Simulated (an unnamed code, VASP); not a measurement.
# Te2Pt in two plane-wave programs

Wanted: the spread between two codes on one cell, functional and k mesh. The cell is taken from a series of runs on this material, whose earlier steps may have relaxed, scaled, displaced or heated it; both programs get it as it stands.

Main program and level: unnamed code; plane waves, with VASP 6.6.1 beside it; PBE.

## Step 1: Starting point

The cell holds 3 atoms: 1 Pt and 2 Te. Cell: a = 4.021 Å, b = 3.933 Å, c = 31.000 Å, α = 90.0°, β = 90.0°, γ = 120.7°. Vacuum lies along c.

## Step 2: unnamed code: zone-centre phonons, PBE

The unnamed code runs on its PAW soft_1 files.

Second derivatives magnify differences that forces hide, and they need a tight electronic threshold.

input.yaml

```yaml
crystal:
  lattice:
    - [4.020684693, 0.0, 0.0]
    - [-2.0103423465, 3.3805971697, 0.0]
    - [0.0, 0.0, 31.0]
  atoms:
    - { symbol: Pt, position: [0.3293463112, 0.6586926225, 0.3225806452] }
    - { symbol: Te, position: [0.6686601777, 0.3373203554, 0.3714572591] }
    - { symbol: Te, position: [0.6686601777, 0.3373203554, 0.2737040313] }
  periodic: [true, true, false]
kpoints:
  mp_grid: { grid: [12, 12, 1] }
hamiltonian:
  xc: pbe
  pseudopotentials: { kind: paw, paw: { folder: soft_1 } }
scf:
  occupations: { method: methfessel_paxton, width: 0.2 }
output:
  eigenvalues: true
phonons:
  method: dfpt
```

Launch:

```console
dft run input.yaml --threads 4 --pin off --max-ram 16384MiB --backend cpu --events-out ev --progress --plain --runs-dir out
```

Numbers of over 12 decimals in the logs are rounded to 6 here.

Output:

```text
Warning: crystal.symmetry: narrowed to the stabiliser of the run's FFT grids — unitary ops 4 → 2. A phonons.method: dfpt run fills in the rows of the dynamical matrix that it does not solve by its symmetry operations, which is exact only for operations that map its FFT grids onto themselves: filled in by any other, the frequencies could depend on the order in which like atoms are typed, or, by more than the grids' own error, on where the crystal sits among the grids' points. Excluded: 2 operations. The run can therefore solve more perturbations, solve them on more k-points, or both, and cost more. [rest of the remark cut]
Engine: dft, aarch64-unknown-linux-gnu
Pseudopotentials: kind: paw
Pseudopotential: Pt, paw, valence charge 18, recommended cutoff 420 eV (normal), soft_1/Pt.paw
Pseudopotential: Te, paw, valence charge 16, recommended cutoff 420 eV (normal), soft_1/Te.paw
Functional definition: PBE
  parameter kappa = 0.804
  parameter beta = 0.066725
  exchange = pbe_x(kappa = kappa, mu = beta*pi^2/3)
  correlation = pbe_c(beta = beta)
Crystal: 3 atoms, lattice volume = 421.362 Å³
Basis set: ecut = 420 eV, 8319 PW (Γ), exchange–correlation on 54×54×432 points (8 copies of the dense FFT grid, shifted against one another)
Bands: 30, of which v1, the nominal top of the filled ones, is band 25 counted from 1 (24 counted from 0)
Symmetry: 4 space group operations
k-points: 43 of 144 (irreducible under 2 space group operations, time reversal used)
Non-local potential: Pt, projectors of the file, l = 0: 3, l = 1: 2, l = 2: 2, l = 3: 1
Non-local potential: Te, projectors of the file, l = 0: 2, l = 1: 2, l = 2: 2, l = 3: 1
PAW form: soft (Blöchl's): semilocal exchange-correlation on the pseudo side does not see the compensation charge
PAW one-centre angular grid: Pt, 590 points (default); XC on 64 Gauss nodes
PAW one-centre angular grid: Te, 590 points (default); XC on 64 Gauss nodes
Initial density: superposition of atomic densities (neutral atoms: chi_scale 0, normalization atom)
Initial wavefunctions: pseudopotential atomic-orbital guess
Functional: x = pbe(κ = 0.804, μ = 0.219515), c = pbe(β = 0.066725)
iter 1 solved again at ethr=2.42e-3 eV; its pass at ethr=3.10e-3 eV (dr2=1.21e0 eV) is discarded
SCF iter   1: F=—  HF=-26485.277509 eV  |F-HF|=—  |Δ(HF+E_count)|=         —  Δρ=1.88e-2  dr2=1.23e0  ethr=2.42e-3  ⟨swp⟩=1.5  Hψ=10441  notcnv=0
preconditioner: auto → LDOS  [metal: Δε(μ)=0.049 eV  Ē_g=7.958 eV  σ=0.200 eV  W_gap=0.20  n_scr=48 (ndim 8)  ℏωp=8.5 eV  f_vac=0.767  D(μ)=2.47/eV (n_scr^D=10)  β→1.0]
SCF iter   2: F=—  HF=-26485.068065 eV  |F-HF|=—  |Δ(HF+E_count)|=   2.09e-1  S|Δr|=    0.00e0  Δρ=8.08e-3  dr2=2.52e-1  ethr=2.42e-3  ⟨swp⟩=3.5  Hψ=3253  notcnv=0
SCF iter   3: F=—  HF=-26484.998061 eV  |F-HF|=—  |Δ(HF+E_count)|=   7.00e-2  S|Δr|=    0.00e0  Δρ=1.94e-3  dr2=2.38e-2  ethr=5.04e-4  ⟨swp⟩=3.0  Hψ=3342  notcnv=0  defer=1
SCF iter   4: F=—  HF=-26484.992107 eV  |F-HF|=—  |Δ(HF+E_count)|=   5.95e-3  S|Δr|=    0.00e0  Δρ=4.77e-4  dr2=1.17e-3  ethr=4.76e-5  ⟨swp⟩=3.1  Hψ=2688  notcnv=0  defer=1
SCF iter   5: F=—  HF=-26484.992006 eV  |F-HF|=—  |Δ(HF+E_count)|=   1.01e-4  S|Δr|=    0.00e0  Δρ=1.20e-4  dr2=2.43e-4  ethr=2.34e-6  ⟨swp⟩=3.0  Hψ=2700  notcnv=0  defer=1
SCF iter   6: F=—  HF=-26484.992017 eV  |F-HF|=—  |Δ(HF+E_count)|=   1.14e-5  S|Δr|=    0.00e0  Δρ=4.17e-5  dr2=1.80e-5  ethr=4.86e-7  ⟨swp⟩=3.0  Hψ=2113  notcnv=0  defer=1
SCF iter   7: F=—  HF=-26484.992006 eV  |F-HF|=—  |Δ(HF+E_count)|=   1.13e-5  S|Δr|=    0.00e0  Δρ=1.18e-5  dr2=1.79e-6  ethr=3.60e-8  ⟨swp⟩=3.4  Hψ=2841  notcnv=0  defer=1
SCF iter   8: F=—  HF=-26484.992116 eV  |F-HF|=—  |Δ(HF+E_count)|=   1.10e-4  S|Δr|=    0.00e0  Δρ=2.77e-6  dr2=6.83e-8  ethr=3.57e-9  ⟨swp⟩=3.9  Hψ=2905  notcnv=0  defer=1
SCF iter   9: F=—  HF=-26484.992116 eV  |F-HF|=—  |Δ(HF+E_count)|=   7.75e-8  S|Δr|=    0.00e0  Δρ=9.21e-7  dr2=4.47e-9  ethr=1.37e-10  ⟨swp⟩=3.8  Hψ=2900  notcnv=0  defer=1
SCF iter  10: F=—  HF=-26484.992116 eV  |F-HF|=—  |Δ(HF+E_count)|=   1.32e-8  S|Δr|=    0.00e0  Δρ=3.03e-7  dr2=6.94e-10  ethr=8.93e-12  ⟨swp⟩=3.3  Hψ=2835  notcnv=0  defer=1
SCF iter  11: F=—  HF=-26484.992116 eV  |F-HF|=—  |Δ(HF+E_count)|=   4.02e-9  S|Δr|=    0.00e0  Δρ=1.03e-7  dr2=7.13e-11  ethr=1.39e-12  ⟨swp⟩=3.4  Hψ=2591  notcnv=0  defer=1
SCF iter  12: F=-26484.992116 eV  HF=-26484.992116 eV  |F-HF|=1.24e-10  |Δ(HF+E_count)|=   1.91e-9  S|Δr|=    0.00e0  Δρ=4.07e-8  dr2=9.59e-12  ethr=1.00e-12  ⟨swp⟩=16.4  Hψ=10071  notcnv=0
SCF 1 converged in 12 iterations: F = -26484.992116 eV  dr2 = 9.59e-12
  greatest PAW one-centre occupation: 1.000 electrons in one spin orbital (limit 2), on the Pt atom at site 0 (counted from 0), in its partial waves of l = 0
DFPT response loops at Γ: preconditioner auto → none (partly filled bands, converged f_vac=0.770); β = 0.50; Broyden in place of MSR1
SCF converged after 12 iterations
Stability not checked: this state was not tested for a lower state beside it, because cold or Methfessel-Paxton smearing, or corrected tetrahedra, fill the levels in a way that the test cannot read (fill_not_monotonic; see scf.lower_state_search)
Free energy (F): -26484.992116 eV
Harris-Foulkes:  -26484.992116 eV  (|F-HF|=1.24e-10)
Internal energy: -26484.985310 eV  (E = F + TS)
E sigma→0 (E₀):  -26484.990415 eV
Entropy (-TS):   -0.006806 eV (-2.269 meV/atom)
Fermi energy:    -3.996112 eV
Step filling:    the computed levels leave a gap of 0.0206 eV = 0.1 smearing widths at the electron count; against every level under it full and every level over it empty, smearing changes F+E_penalty+E_count by -1.130 meV and its σ→0 estimate by +0.571 meV
--- Per-component energies (eV) ---
  E_band       = -1583.038025
  E_kinetic    = 940.303452
  E_local      = -109207.030699  (includes V_loc(G=0)·N_el)
  E_nonlocal   = 333.771056
  E_hartree    = 53964.955872
  E_xc         = -476.363705
  E_vxc        = -473.863501  (∫ρ·V_xc dr)
  E_paw        = -18824.522244  (= ΣΔE_a)
  E_vpaw       = -1106.131383  (= ΣTr[D̂ρ^β])
  E_aug_tail   = 0.001278  (compensation charges beyond the density's cutoff)
  E_ewald      = 46783.899679
  E_smearing   = -0.006806  (= −TS)
  E_closure    = -0.000000  (closes the sum)
  Σ components = -26484.992116   (vs F -26484.992116, Δ=0.00e0)
--- Band table (eV; the first three rows and the last of 43) ---
  k-point 0: bands = [... 21 lower, -6.6362, -5.0759, -3.4566, -3.2607, -3.2447, -3.2031, -1.8063 (-1.8063°), -0.5294, ... 1 higher]
  k-point 1: bands = [... 21 lower, -6.6913, -4.9991, -3.6846, -3.6449, -3.5911, -3.2119, -1.3334 (-1.3334°), -0.4410, ... 1 higher]
  k-point 2: bands = [... 21 lower, -6.8627, -4.9698, -4.4382, -4.1105, -4.0741, -3.1295, -0.7805 (-0.7805°), -0.2240, ... 1 higher]
  k-point 42: bands = [... 21 lower, -7.4773, -6.8772, -6.5301, -5.4046, -3.8925, -2.7974, -0.7580, 0.7035, ... 1 higher]
  ° read free of the cell's end (the report's vacuum.weakly_bound_levels)
--- Phonons (Γ-DFPT): 9 representative perturbations + reference, on 43 of 144 k-points (Σ response iterations 43) ---
  ASR residual: 1.289e-4 → 0.000e0 eV/Å²; symmetrization residual: 3.320e-5 eV/Å²
  The last average, over the group as it would stand without the narrowing to the FFT grids, took up to 1.216e-5 eV/Å² of the zone centre's force constants
  ASR residual per site (eV/Å²): 1.29e-4 5.98e-6 2.26e-5
  Γ frequencies (cm⁻¹): 0.00 0.00 0.00 85.69 86.78 108.71 109.62 114.16 152.51
  non-analytic LO–TO correction: not included (Born effective charges unavailable; polar crystals: no LO–TO splitting at Γ)
```

Wall time 3.3 min (4 threads of Arm Neoverse V1, shared host); peak memory 2 GiB.

(Part 1 of 2 ends here.)

[Lines on the potential files, build, host, timing and source positions are cut from VASP's logs without a mark.]

[Logs are printed without paths, hosts, clocks, repeated set-up lines and the standing remarks that a program may print on its own settings, such as how far it seeks lower states.]

[Hosts, paths, dates, database ids (printed as entryN), source tags and the programs' standing remarks are cut or masked in the printed files.]

[VASP runs that did not converge can be left out without a line of their own.]
